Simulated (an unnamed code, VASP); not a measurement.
**Cross-check of GeSe2 between VASP and the unnamed code**

One calculation is typed for both programs; each brings its own data sets. How far apart do they land? The cell is taken from a series of runs on this material, whose earlier steps may have relaxed, scaled, displaced or heated it; both programs get it as it stands.

Main program and level: unnamed code; plane waves, with VASP 6.6.1 beside it; PBE.

### Step 1. Starting point

The cell holds 3 atoms: 1 Ge and 2 Se. Cell: a = 3.534 Å, b = 3.641 Å, c = 30.460 Å, α = 90.0°, β = 90.0°, γ = 119.0°. Vacuum lies along c.

Coordinates:

```cif
data_structure
_symmetry_space_group_name_H-M 'P 1'
_symmetry_Int_Tables_number 1
_cell_length_a 3.5341
_cell_length_b 3.6407
_cell_length_c 30.4600
_cell_angle_alpha 90.000
_cell_angle_beta 90.000
_cell_angle_gamma 119.037
_cell_volume 342.66
loop_
_atom_site_label
_atom_site_type_symbol
_atom_site_fract_x
_atom_site_fract_y
_atom_site_fract_z
_atom_site_occupancy
Ge1 Ge 0.33332 0.66663 0.32830 1
Se2 Se 0.66667 0.33335 0.38330 1
Se3 Se 0.66667 0.33335 0.27330 1
```

### Step 2. The unnamed code: zone-centre phonons, PBE

The unnamed code runs on its PAW soft_1 files.

Second derivatives magnify differences that forces hide, and they need a tight electronic threshold.

input.yaml reads:

```yaml
crystal:
  lattice:
    - [3.5341328992, 0.0, 0.0]
    - [-1.7670664496, 3.1830748259, 0.0]
    - [0.0, 0.0, 30.46]
  atoms:
    - { symbol: Ge, position: [0.3333171166, 0.6666342333, 0.3282994091] }
    - { symbol: Se, position: [0.666674775, 0.33334955, 0.3833006299] }
    - { symbol: Se, position: [0.666674775, 0.33334955, 0.2732981883] }
  periodic: [true, true, false]
kpoints:
  mp_grid: { grid: [15, 15, 1] }
hamiltonian:
  xc: pbe
  pseudopotentials: { kind: paw, paw: { folder: soft_1 } }
scf:
  occupations: { method: methfessel_paxton, width: 0.2 }
output:
  eigenvalues: true
phonons:
  method: dfpt
```

Launch:

```sh
> dft run input.yaml --threads 4 --pin off --max-ram 16384MiB --backend cpu --events-out ev --progress --plain --runs-dir out
```

Numbers of over 12 decimals in the logs are rounded to 6 here.

The program printed:

```text
Warning: crystal.symmetry: narrowed to the stabiliser of the run's FFT grids — unitary ops 4 → 2. A phonons.method: dfpt run fills in the rows of the dynamical matrix that it does not solve by its symmetry operations, which is exact only for operations that map its FFT grids onto themselves: filled in by any other, the frequencies could depend on the order in which like atoms are typed, or, by more than the grids' own error, on where the crystal sits among the grids' points. Excluded: 2 operations. The run can therefore solve more perturbations, solve them on more k-points, or both, and cost more. [rest of the remark cut]
Engine: dft, aarch64-unknown-linux-gnu
Pseudopotentials: kind: paw
Pseudopotential: Ge, paw, valence charge 14, recommended cutoff 420 eV (normal), soft_1/Ge.paw
Pseudopotential: Se, paw, valence charge 16, recommended cutoff 420 eV (normal), soft_1/Se.paw
Functional definition: PBE
  parameter kappa = 0.804
  parameter beta = 0.066725
  exchange = pbe_x(kappa = kappa, mu = beta*pi^2/3)
  correlation = pbe_c(beta = beta)
Crystal: 3 atoms, lattice volume = 342.657 Å³
Basis set: ecut = 420 eV, 6631 PW (Γ), exchange–correlation on 60×60×432 points (8 copies of the dense FFT grid, shifted against one another)
Bands: 28, of which v1, the nominal top of the filled ones, is band 23 counted from 1 (22 counted from 0)
Symmetry: 4 space group operations
k-points: 64 of 225 (irreducible under 2 space group operations, time reversal used)
Non-local potential: Ge, projectors of the file, l = 0: 2, l = 1: 2, l = 2: 3, l = 3: 1
Non-local potential: Se, projectors of the file, l = 0: 2, l = 1: 2, l = 2: 3, l = 3: 1
PAW form: soft (Blöchl's): semilocal exchange-correlation on the pseudo side does not see the compensation charge
PAW one-centre angular grid: Ge, 590 points (default); XC on 64 Gauss nodes
PAW one-centre angular grid: Se, 590 points (default); XC on 64 Gauss nodes
Initial density: superposition of atomic densities (neutral atoms: chi_scale 0, normalization atom)
Initial wavefunctions: pseudopotential atomic-orbital guess
Functional: x = pbe(κ = 0.804, μ = 0.219515), c = pbe(β = 0.066725)
iter 1 solved again at ethr=1.39e-3 eV; its pass at ethr=3.10e-3 eV (dr2=6.38e-1 eV) is discarded
SCF iter   1: F=—  HF=-15232.792766 eV  |F-HF|=—  |Δ(HF+E_count)|=         —  Δρ=1.30e-2  dr2=6.41e-1  ethr=1.39e-3  ⟨swp⟩=1.4  Hψ=12640  notcnv=0
preconditioner: auto → LDOS  [metal: Δε(μ)=0.048 eV  Ē_g=9.579 eV  σ=0.200 eV  W_gap=0.20  n_scr=18 (ndim 8)  ℏωp=8.0 eV  f_vac=0.764  D(μ)=1.57/eV (n_scr^D=8)  β→1.0]
SCF iter   2: F=—  HF=-15232.654610 eV  |F-HF|=—  |Δ(HF+E_count)|=   1.38e-1  S|Δr|=    0.00e0  Δρ=3.73e-3  dr2=4.80e-2  ethr=1.39e-3  ⟨swp⟩=3.2  Hψ=3304  notcnv=0
SCF iter   3: F=—  HF=-15232.646405 eV  |F-HF|=—  |Δ(HF+E_count)|=   8.21e-3  S|Δr|=    0.00e0  Δρ=1.10e-3  dr2=7.00e-3  ethr=1.04e-4  ⟨swp⟩=3.3  Hψ=4649  notcnv=0  defer=13
SCF iter   4: F=—  HF=-15232.642517 eV  |F-HF|=—  |Δ(HF+E_count)|=   3.89e-3  S|Δr|=    0.00e0  Δρ=2.68e-4  dr2=2.81e-4  ethr=1.52e-5  ⟨swp⟩=3.5  Hψ=4077  notcnv=0  defer=13
SCF iter   5: F=—  HF=-15232.642444 eV  |F-HF|=—  |Δ(HF+E_count)|=   7.35e-5  S|Δr|=    0.00e0  Δρ=7.42e-5  dr2=3.35e-5  ethr=6.11e-7  ⟨swp⟩=2.5  Hψ=2751  notcnv=0  defer=13
SCF iter   6: F=—  HF=-15232.642444 eV  |F-HF|=—  |Δ(HF+E_count)|=   1.18e-7  S|Δr|=    0.00e0  Δρ=2.67e-5  dr2=4.75e-6  ethr=7.29e-8  ⟨swp⟩=3.0  Hψ=2986  notcnv=0  defer=13
SCF iter   7: F=—  HF=-15232.642444 eV  |F-HF|=—  |Δ(HF+E_count)|=   6.08e-7  S|Δr|=    0.00e0  Δρ=6.84e-6  dr2=1.82e-7  ethr=1.03e-8  ⟨swp⟩=2.5  Hψ=2488  notcnv=0  defer=13
SCF iter   8: F=—  HF=-15232.642440 eV  |F-HF|=—  |Δ(HF+E_count)|=   4.40e-6  S|Δr|=    0.00e0  Δρ=2.15e-6  dr2=3.90e-8  ethr=3.96e-10  ⟨swp⟩=3.0  Hψ=3863  notcnv=0  defer=13
SCF iter   9: F=—  HF=-15232.642440 eV  |F-HF|=—  |Δ(HF+E_count)|=   6.85e-9  S|Δr|=    0.00e0  Δρ=4.23e-7  dr2=5.64e-10  ethr=8.48e-11  ⟨swp⟩=3.0  Hψ=3633  notcnv=0  defer=13
SCF iter  10: F=—  HF=-15232.642440 eV  |F-HF|=—  |Δ(HF+E_count)|=   4.15e-9  S|Δr|=    0.00e0  Δρ=1.01e-7  dr2=3.18e-11  ethr=1.23e-12  ⟨swp⟩=3.0  Hψ=3782  notcnv=0  defer=13
SCF iter  11: F=-15232.642440 eV  HF=-15232.642440 eV  |F-HF|=4.37e-11  |Δ(HF+E_count)|=  5.49e-10  S|Δr|=    0.00e0  Δρ=1.87e-8  dr2=1.40e-12  ethr=1.00e-12  ⟨swp⟩=13.2  Hψ=10925  notcnv=0
SCF 1 converged in 11 iterations: F = -15232.642440 eV  dr2 = 1.40e-12
  greatest PAW one-centre occupation: 1.000 electrons in one spin orbital (limit 2), on the Se atom at site 1 (counted from 0), in its partial waves of l = 2
DFPT response loops at Γ: preconditioner auto → none (partly filled bands, converged f_vac=0.766); β = 0.50; Broyden in place of MSR1
SCF converged after 11 iterations
Stability not checked: this state was not tested for a lower state beside it, because cold or Methfessel-Paxton smearing, or corrected tetrahedra, fill the levels in a way that the test cannot read (fill_not_monotonic; see scf.lower_state_search)
Free energy (F): -15232.642440 eV
Harris-Foulkes:  -15232.642440 eV  (|F-HF|=4.37e-11)
Internal energy: -15232.649651 eV  (E = F + TS)
E sigma→0 (E₀):  -15232.644243 eV
Entropy (-TS):   0.007211 eV (2.404 meV/atom)
Fermi energy:    -5.699360 eV
--- Per-component energies (eV) ---
  E_band       = -1545.046802
  E_kinetic    = 310.381119
  E_local      = -108106.429549  (includes V_loc(G=0)·N_el)
  E_nonlocal   = -490.607321
  E_hartree    = 53826.395914
  E_xc         = -239.531631
  E_vxc        = -242.709425  (∫ρ·V_xc dr)
  E_paw        = -6273.797597  (= ΣΔE_a)
  E_vpaw       = -668.472784  (= ΣTr[D̂ρ^β])
  E_aug_tail   = -0.000712  (compensation charges beyond the density's cutoff)
  E_ewald      = 45740.940126
  E_smearing   = 0.007211  (= −TS)
  E_closure    = 0.000000  (closes the sum)
  Σ components = -15232.642440   (vs F -15232.642440, Δ=0.00e0)
--- Band table (eV; the first three rows and the last of 64) ---
  k-point 0: bands = [... 19 lower, -6.3893, -6.1584, -5.3499, -5.2655, -5.1304, -2.0822, -1.8132 (-1.8132°), -1.7082, ... 1 higher]
  k-point 1: bands = [... 19 lower, -6.9966, -6.2521, -5.6866, -5.1759, -4.8204, -2.2073, -1.6064 (-1.6064°), -1.5285, ... 1 higher]
  k-point 2: bands = [... 19 lower, -7.6354, -6.4929, -6.3800, -5.2997, -4.4275, -2.4042, -1.3606 (-1.3606°), -1.0028, ... 1 higher]
  k-point 63: bands = [... 19 lower, -9.5719, -9.1972, -7.2320, -6.1558, -5.2122, -2.6539, -1.2224, -0.7138, ... 1 higher]
  ° read free of the cell's end (the report's vacuum.weakly_bound_levels)
--- Phonons (Γ-DFPT): 9 representative perturbations + reference, on 64 of 225 k-points (Σ response iterations 34) ---
  ASR residual: 6.093e-5 → 0.000e0 eV/Å²; symmetrization residual: 1.496e-5 eV/Å²
  The last average, over the group as it would stand without the narrowing to the FFT grids, took up to 9.414e-6 eV/Å² of the zone centre's force constants
  ASR residual per site (eV/Å²): 2.77e-5 2.43e-5 6.09e-5
  Γ frequencies (cm⁻¹): -103.73 -99.60 0.00 0.00 0.00 114.37 127.02 171.11 185.66
  non-analytic LO–TO correction: not included (Born effective charges unavailable; polar crystals: no LO–TO splitting at Γ)
```

Elapsed: 2.8 min, on 4 threads of Arm Neoverse V1, shared host; peak memory 2.3 GiB.

Reading the cycles: dr2 is the Hartree energy of the density residual (eV), the measure of convergence; HF is the Harris–Foulkes estimate of the energy, which meets the free energy F at convergence.

(Part 1 of 2 ends here.)

[Lines on the potential files, build, host, timing and source positions are cut from VASP's logs without a mark.]

[Logs are printed without paths, hosts, clocks, repeated set-up lines and the standing remarks that a program may print on its own settings, such as how far it seeks lower states.]

[Hosts, paths, dates, database ids (printed as entryN), source tags and the programs' standing remarks are cut or masked in the printed files.]

[VASP runs that did not converge can be left out without a line of their own.]
